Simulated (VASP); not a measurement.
InTe4:

```
In Te
1.0
     4.38198    0.00000    0.00000
     0.00000    4.38198    0.00000
     0.00000    0.00000    8.85319
In Te
1 4
Direct
  0.50000 0.50000 0.50000
  0.50000 0.50000 0.86719
  0.50000 0.50000 0.13281
  0.00000 0.00000 0.15031
  0.00000 0.00000 0.84969
```

The cell was generated, and may not be a known phase.

* Program: VASP 6.6.1
* Task: relaxation of cell and atoms
* Functional: PBE
* Potentials or basis: VASP PAW PBE potentials, release 64 (In_d, Te)
* Cutoff: 600 eV
* k mesh: 4 × 4 × 2
* Occupations: gaussian, width 0.1 eV
* Spin: no spin polarisation

At the start: pressure 12.4 GPa; volume 34.00 Å³/atom.

Problem. Where does the relaxation end?

Solution. Over 25 steps the energy falls by 645.4 meV/atom and the volume is 36.47 Å³/atom (+7.3 %); space group P4/mmm (No. 123, to 0.1 Å) before and after.

The path:
```tsv
step	energy change (eV)	largest force (eV/Å)	pressure (GPa)	volume (Å³)
1	0.0000	7.5117	12.38	170.00
2	-1.9605	0.4696	-4.06	241.84
3	-2.5073	0.2895	-1.46	205.64
4	-2.5247	0.2883	-1.15	203.49
5	-2.5351	0.5549	0.00	197.23
6	-2.5396	0.4065	-0.43	199.37
7	-2.5393	0.4457	-0.31	198.75
8	-2.5879	0.4038	-0.22	196.88
9	-2.6539	0.6642	0.21	191.59
10	-2.6823	0.5869	0.14	191.00
11	-2.7231	0.4161	0.05	189.23
12	-2.7250	0.4299	0.05	188.86
13	-2.7503	0.4890	-0.06	188.97
14	-2.8377	0.6606	-0.41	189.24
15	-2.9292	0.5586	-0.75	189.65
16	-2.9513	0.6204	-0.47	188.00
17	-2.9748	0.7486	0.29	184.44
18	-3.0175	0.6914	0.33	183.94
19	-3.1257	0.4264	0.44	182.47
20	-3.1966	0.1239	0.97	179.56
21	-3.1970	0.2024	-0.87	186.84
22	-3.2213	0.1554	-0.05	183.13
23	-3.2249	0.1078	0.01	182.46
24	-3.2266	0.0427	0.09	181.64
25	-3.2270	0.0188	-0.06	182.37
```

Final structure:
```
In Te
1.0
     4.40537    0.00000    0.00000
     0.00000    4.40537    0.00000
     0.00000    0.00000    9.39712
In Te
1 4
Direct
  0.50000 0.50000 0.50000
  0.50000 0.50000 0.82098
  0.50000 0.50000 0.17902
  0.00000 0.00000 0.22352
  0.00000 0.00000 0.77648
```

Caveat: the highest band isn't always empty, so the run may have too few bands.

The PBE cell relaxation behind this (5 atoms in its input) took 38 min of wall time on one MPI rank of Intel Xeon 8259CL. Command: `mpirun -np 1 vasp_std > vasp.out`. The host was shared with other jobs, which can slow a run.

A closer look at the VASP input:

There is a warning in the output of the VASP run above:

```
Your highest band is occupied at some k-points! Unless you are
performing a calculation for an insulator or semiconductor, without
unoccupied bands, you have included TOO FEW BANDS!! Please increase
the parameter NBANDS in file INCAR to ensure that the highest band
is unoccupied at all k-points. It is always recommended to include
a few unoccupied bands to accelerate the convergence of
molecular-dynamics runs (even for insulators or semiconductors),
since the presence of unoccupied bands improves wavefunction
prediction and helps to suppress 'band-crossings'.
```

With 22 bands the highest one wasn't always empty. A run without an empty band can't tell whether further states should be occupied, and if they should, its results are off.

The run was repeated with this line in the INCAR, all else as before:

```
NBANDS = 31
```

The warning no longer appears.

|  | first run | second run |
| --- | --- | --- |
| relaxed volume per atom (Å³) | 36.47 | 36.54 |
| relaxed length of the first cell vector (Å) | 4.405 | 4.408 |
| relaxed length of the third cell vector (Å) | 9.397 | 9.405 |

Here the values hardly move, which could only be known by checking.

Both runs used VASP 6.6.1, the later one in a build with local bug fixes. The second took 11 min on one core of an Intel Xeon 6975P-C, on a shared host.
